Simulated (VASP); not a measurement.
# Quasiparticle energies of AlN in VASP, part 4 of 4

Wanted: how far GW moves the Kohn-Sham levels of AlN. The cell is of the zinc-blende type, one of the forms listed for this formula. The start is a computed cell from the Materials Project.

VASP 6.6.1, plane waves and PAW; the level of theory is named at each step.

So far, quasiparticle gap on the mesh (eV): step 3 (G0W0, bands in the sums 24) 4.38; step 9 (G0W0, bands in the sums 56) 4.54; step 11 (G0W0, bands in the sums 72) 4.59; step 13 (G0W0, bands in the sums 96) 4.64; step 15 (G0W0, bands in the sums 112) 4.65.

### 16. Empty bands

This step: PBE; plane waves and PAW (Al_GW, N_GW) (VASP 6.6.1).

The empty bands are made again, for the run that follows.

Input file INCAR:

```
SYSTEM = AlN
PREC = Accurate
ENCUT = 450
ISMEAR = 0
SIGMA = 0.01
LREAL = .FALSE.
GGA = PE
NBANDS = 136
ALGO = Exact
NELM = 1
LWAVE = .TRUE.
LCHARG = .FALSE.
LOPTICS = .TRUE.
NEDOS = 1000
CSHIFT = 0.1
```

Input file POSCAR:

```
AlN
1.0
    0.0000000000      2.1839935596      2.1839935596
    2.1839935596      0.0000000000      2.1839935596
    2.1839935596      2.1839935596      0.0000000000
Al N
1 1
Direct
    0.0000000000      0.0000000000      0.0000000000
    0.2500000000      0.2500000000      0.2500000000
```

Input file KPOINTS:

```
Automatic mesh
0
Gamma
4 4 4
0 0 0
```

Potentials, in the order of the species: Al_GW and N_GW (PBE family, release 64).

Command:

```bash
mpirun -np 8 vasp_std
```

Output:

```text
[banner, memory and clock lines left out]
running    8 mpi-ranks, on    1 nodes
[...]
[... a notice as in an earlier step ...]

 LDA part: xc-table for (Slater+PW92), standard interpolation
 found WAVECAR, reading the header
  number of bands has changed, file:    10 present:   136
  trying to continue reading WAVECAR, but it might fail
 POSCAR, INCAR and KPOINTS ok, starting setup
[...]
reading WAVECAR
 random initialization beyond band           10
 the WAVECAR file was read successfully
 initial charge from wavefunction
 entering main loop
       N       E                     dE             d eps       ncg     rms          rms(c)
[... 1 cycle as in an earlier step ...]
   1 F= -.14825187E+02 E0= -.14825187E+02  d E =0.000000E+00
 writing wavefunctions
 optical routines
 imaginary and real dielectric function
 recalculating local potential from charge density
 direction            1
 direction            2
 direction            3
```

The job ended after 2.2 s (8 MPI ranks of AMD EPYC 7R43, shared host; peak memory 0.64 GiB; 12 s of CPU time).

Parts of OUTCAR (step 16):

```text
[... 5 parts as in an earlier step ...]

[... 2 further parts left out ...]
[key lines of the parts left out:]
E-fermi :   5.1822
```

WAVECAR now holds 136 bands for 8 electrons.

### 17. G0W0, bands in the sums 136

This step: G0W0 on PBE; plane waves and PAW (Al_GW, N_GW) (VASP 6.6.1).

The sums now run over 136 bands at the same response cutoff.

Input file INCAR:

```
SYSTEM = AlN
PREC = Accurate
ENCUT = 450
ISMEAR = 0
SIGMA = 0.01
LREAL = .FALSE.
GGA = PE
NBANDS = 136
ALGO = EVGW0
NELMGW = 1
ENCUTGW = 200
NOMEGA = 64
PRECFOCK = Fast
NBANDSGW = 16
LWAVE = .FALSE.
LCHARG = .FALSE.
```

POSCAR is that of step 16.

KPOINTS is that of step 16.

Command:

```bash
mpirun -np 8 vasp_std
```

Output:

```text
[banner, memory and clock lines left out]
running    8 mpi-ranks, on    1 nodes
[...]
[... a notice as in an earlier step ...]

 [... a notice as in an earlier step ...]

 LDA part: xc-table for (Slater+PW92), standard interpolation
 found WAVECAR, reading the header
 POSCAR, INCAR and KPOINTS ok, starting setup
[...]
reading WAVECAR
 the WAVECAR file was read successfully
 initial charge from wavefunction
 available memory per node:     90.74 GB, setting MAXMEM to     92915

 The Fermi energy was updated, please check that it is located mid-gap
 values below the HOMO (VB) or above the LUMO (CB) will cause erroneous energies
 E-fermi :   6.6261

 calculate exact exchange contribution
 the WAVEDER file was read successfully
energies w=
    0.000    0.000    0.564    0.000    1.126    0.000    1.686    0.000
    2.242    0.000    2.793    0.000    3.339    0.000    3.878    0.000
    4.411    0.000    4.936    0.000    5.455    0.000    5.966    0.000
[...]
total number of BLAS operations         78.40 Gflops
NQ=   4    0.2500    0.2500    0.0000,
|.........|.........|.........|.........|.........|.........|.........|.........
 performed        739000 updates of chi_q(r,r)
 total number of BLAS operations        110.14 Gflops
NQ=   5    0.5000    0.2500    0.0000,
|.........|.........|.........|.........|.........|.........|.........|.........
 performed       1059000 updates of chi_q(r,r)
 total number of BLAS operations        154.74 Gflops
NQ=   6   -0.2500    0.2500    0.0000,
|.........|.........|.........|.........|.........|.........|.........|.........
 performed       1344000 updates of chi_q(r,r)
 total number of BLAS operations        195.71 Gflops
NQ=   7    0.5000    0.5000    0.0000,
|.........|.........|.........|.........|.........|.........|.........|.........
 performed       1507000 updates of chi_q(r,r)
 total number of BLAS operations        216.45 Gflops
NQ=   8   -0.2500    0.5000    0.2500,
|.........|.........|.........|.........|.........|.........|.........|.........
 performed       1722000 updates of chi_q(r,r)
 total number of BLAS operations        252.21 Gflops
 resolving degeneracies of screened two electron integrals

 calculate QP shifts <psi_nk| G(iteration)W_0 |psi_nk>: iteration 1
 entering main loop
```

Wall time 15 s (8 MPI ranks); peak memory 1 GiB; 1.8 min of CPU time.

OUTCAR, selected parts (step 17):

```text
 QP shifts <psi_nk| G(iteration)W_0 |psi_nk>: iteration 1
 for sc-GW calculations column KS-energies equals QP-energies in previous step
 and V_xc(KS)=  KS-energies - (<T + V_ion + V_H > + <T+V_H+V_ion>^1  + <V_x>^1)
 k-point   1 :       0.0000    0.0000    0.0000
  band No.  KS-energies  QP-energies   sigma(KS)   V_xc(KS)     V^pw_x(r,r')   Z            occupation Imag(sigma)
      1     -10.0154     -11.5105     -16.9722     -14.7867     -24.7606       0.6841       2.0000       1.1859
      2       4.9809       3.9788     -18.0558     -16.7580     -20.9026       0.7722       2.0000       0.0539
      3       4.9809       3.9788     -18.0558     -16.7580     -20.9026       0.7722       2.0000       0.0539
      4       4.9809       3.9788     -18.0558     -16.7580     -20.9026       0.7722       2.0000       0.0539
      5       9.1564       9.7896     -11.7159     -12.5015      -7.6621       0.8060       0.0000      -0.0608
      6      17.5052      18.3816      -9.1756     -10.2705      -4.0131       0.8004       0.0000      -0.0977
      7      17.5052      18.3816      -9.1756     -10.2705      -4.0131       0.8004       0.0000      -0.0977
      8      17.5052      18.3816      -9.1756     -10.2705      -4.0131       0.8004       0.0000      -0.0977
    ...

[... 1 part as in an earlier step ...]

[... 2 further parts left out ...]
[key lines of the parts left out:]
E-fermi :   6.6261
```

The gap is now 4.673 eV, +18 meV against the GW run before.

### 18. Summary

This step: GW series: G0W0 on PBE; plane waves and PAW (VASP 6.6.1).

Derived from the runs above.

G0W0 on a 4x4x4 mesh; cost is wall time times ranks on a shared host, with the step that makes the empty bands but not the self-consistent start. G0W0 series:

| bands in the sums | quasiparticle gap (eV) | direct quasiparticle gap (eV) | cost (core minutes) |
| --- | --- | --- | --- |
| 24 | 4.38 | 5.632 | 1.07 |
| 32 | 4.435 | 5.68 | 1.33 |
| 48 | 4.506 | 5.72 | 1.76 |
| 56 | 4.539 | 5.735 | 1.2 |
| 72 | 4.589 | 5.766 | 1.44 |
| 96 | 4.637 | 5.791 | 1.87 |
| 112 | 4.655 | 5.803 | 2.05 |
| 136 | 4.673 | 5.811 | 2.35 |

### 19. Outcome

| Item | Value |
| --- | --- |
| G0W0 on PBE, 136 bands, ENCUTGW 200 eV, NOMEGA 64, mesh 4×4×4 | 3.290 → 4.673 eV |
| G0W0 on PBE, 24 bands, ENCUTGW 200 eV, NOMEGA 64, mesh 4×4×4 | 3.290 → 4.380 eV |

What this shows: G0W0 gives a quasiparticle gap of 4.673 eV on the mesh, 1.38 eV over the PBE gap on the same mesh. The steps of the series move the gap by +55, +71, +33, +50, +48, +18, +18 meV; the last costs 1.1 times the one before. The last step lies within a tolerance of 30 meV, picked for this account, and the last two together move the gap by +36 meV. Response cutoff and mesh weren't varied, so the series can only reach this cutoff's value, and band edges off the mesh aren't seen. On a mesh this coarse the value is a test of cost more than a converged gap. Not tabulated here, as repeats of values shown or as unfit to read for their mesh, reference level or band range: eps2 curves (empty bands); eps1 curves and static values (empty bands); gaps (empty bands).

### Rerun on a finer frequency grid

The main run discussed here is shown in an earlier part, not in this one.

One setting of the run of G0W0 on PBE for AlN with 32 bands and a gap of 4.435 eV needs a second look, although the log doesn't warn of it: the frequency grid. With NOMEGA = 64 and the range left to VASP, the grid reaches 265 eV, and near 10 eV its points lie 0.59 eV apart. A coarse grid also brings a wide broadening, because the default CSHIFT goes as OMEGAMAX/NOMEGA, and that shifts the quasiparticle levels.

The rerun takes more frequencies, sets the end of the grid's dense part (OMEGAMAX), and fixes CSHIFT so that grid and broadening can be tested one at a time. After a fresh ground state and empty bands, the GW step runs with these changes:

```diff
-NOMEGA = 64
+NOMEGA = 384
+MAXMEM = 1400
+OMEGAMAX = 30
+CSHIFT = 0.2
```

MAXMEM only caps each rank's memory. Started by `mpirun -np 4 vasp_std`, it gives these band edges in OUTCAR:

```text
 k-point   1 :       0.0000    0.0000    0.0000
  band No.  KS-energies  QP-energies   sigma(KS)   V_xc(KS)     V^pw_x(r,r')   Z            occupation Imag(sigma)
    ...
      4       4.9809       4.4860     -17.3983     -16.7580     -20.9026       0.7729       2.0000       0.0402
    ...
 k-point   7 :       0.5000    0.5000    0.0000
  band No.  KS-energies  QP-energies   sigma(KS)   V_xc(KS)     V^pw_x(r,r')   Z            occupation Imag(sigma)
    ...
      5       8.2713       8.8852      -8.5119      -9.2578      -4.8173       0.8230       0.0000      -0.0324
```

All runs of the test:

| run | NOMEGA | OMEGAMAX (eV) | CSHIFT (eV) | spacing near 10 eV (eV) | gap (eV) | wall time |
| --- | --- | --- | --- | --- | --- | --- |
| first run | 64 | default | default | 0.59 | 4.435 | 7.8 s |
| the same again | 64 | default | default | 0.59 | 4.435 | 8.3 s |
| test | 192 | 30 | 0.4 | 0.30 | 4.411 | 12 s |
| test | 192 | 30 | 0.2 | 0.30 | 4.407 | 12 s |
| rerun | 384 | 30 | 0.2 | 0.15 | 4.399 | 22 s |

Doubling the grid from 192 to 384 points moves the gap by 8 meV. Halving the broadening from 0.4 to 0.2 eV moves it by 3 meV. So the frequency integration is now good to about 0.02 eV. Differences are taken before rounding. The first run was on 8 MPI ranks of AMD EPYC 7R43 (Zen 3), shared host. The new runs used another build of VASP 6.6.1, on 4 MPI ranks of AMD EPYC (Zen 3) in a virtual machine, shared host.

Each of these GW runs was repeated in this way:

| run | first gap (eV) | rerun (eV) | change (eV) | direct gap (eV) | NOMEGA | last doubling (eV) | wall time, on various hosts |
| --- | --- | --- | --- | --- | --- | --- | --- |
| G0W0 on PBE, 24 bands | 4.380 | 4.366 | -0.014 | 5.632 → 5.620 | 64 → 384 | -0.002 | 5.8 s (8 ranks) → 18 s (4 ranks) |
| G0W0 on PBE, 32 bands | 4.435 | 4.399 | -0.036 | 5.680 → 5.646 | 64 → 384 | -0.008 | 7.8 s (8 ranks) → 22 s (4 ranks) |
| G0W0 on PBE, 48 bands | 4.506 | 4.486 | -0.020 | 5.720 → 5.704 | 64 → 384 | -0.007 | 11 s (8 ranks) → 32 s (4 ranks) |
| G0W0 on PBE, 56 bands | 4.539 | 4.522 | -0.017 | 5.735 → 5.723 | 64 → 384 | -0.006 | 7.2 s (8 ranks) → 26 s (4 ranks) |
| G0W0 on PBE, 72 bands | 4.589 | 4.574 | -0.015 | 5.766 → 5.754 | 64 → 384 | -0.006 | 9 s (8 ranks) → 34 s (4 ranks) |
| G0W0 on PBE, 96 bands | 4.637 | 4.622 | -0.014 | 5.791 → 5.779 | 64 → 384 | -0.007 | 12 s (8 ranks) → 32 s (4 ranks) |
| G0W0 on PBE, 112 bands | 4.655 | 4.644 | -0.011 | 5.803 → 5.791 | 64 → 384 | -0.009 | 13 s (8 ranks) → 16 s (8 ranks) |
| G0W0 on PBE, 136 bands (step 17) | 4.673 | 4.664 | -0.010 | 5.811 → 5.798 | 64 → 384 | -0.014 | 15 s (8 ranks) → 41 s (8 ranks) |

The coarse grids put every gap too high, by 0.01 to 0.04 eV. The reruns' values replace them. Differences between these gaps change by up to 0.026 eV. Any other number above that rests on the quasiparticle levels is still that of the coarse grid. The reruns keep the bands, response cutoff and k mesh of the first, so they say nothing about convergence in those.

[Lines on the potential files, build, host, timing and source positions are cut from VASP's logs without a mark.]

[Logs are printed without paths, hosts, clocks, repeated set-up lines and the standing remarks that a program may print on its own settings, such as how far it seeks lower states.]

[Hosts, paths, dates, database ids (printed as entryN), source tags and the programs' standing remarks are cut or masked in the printed files.]

[Pressures printed for these runs are not shown converged in the cutoff: they can be off by several GPa and have the wrong sign.]
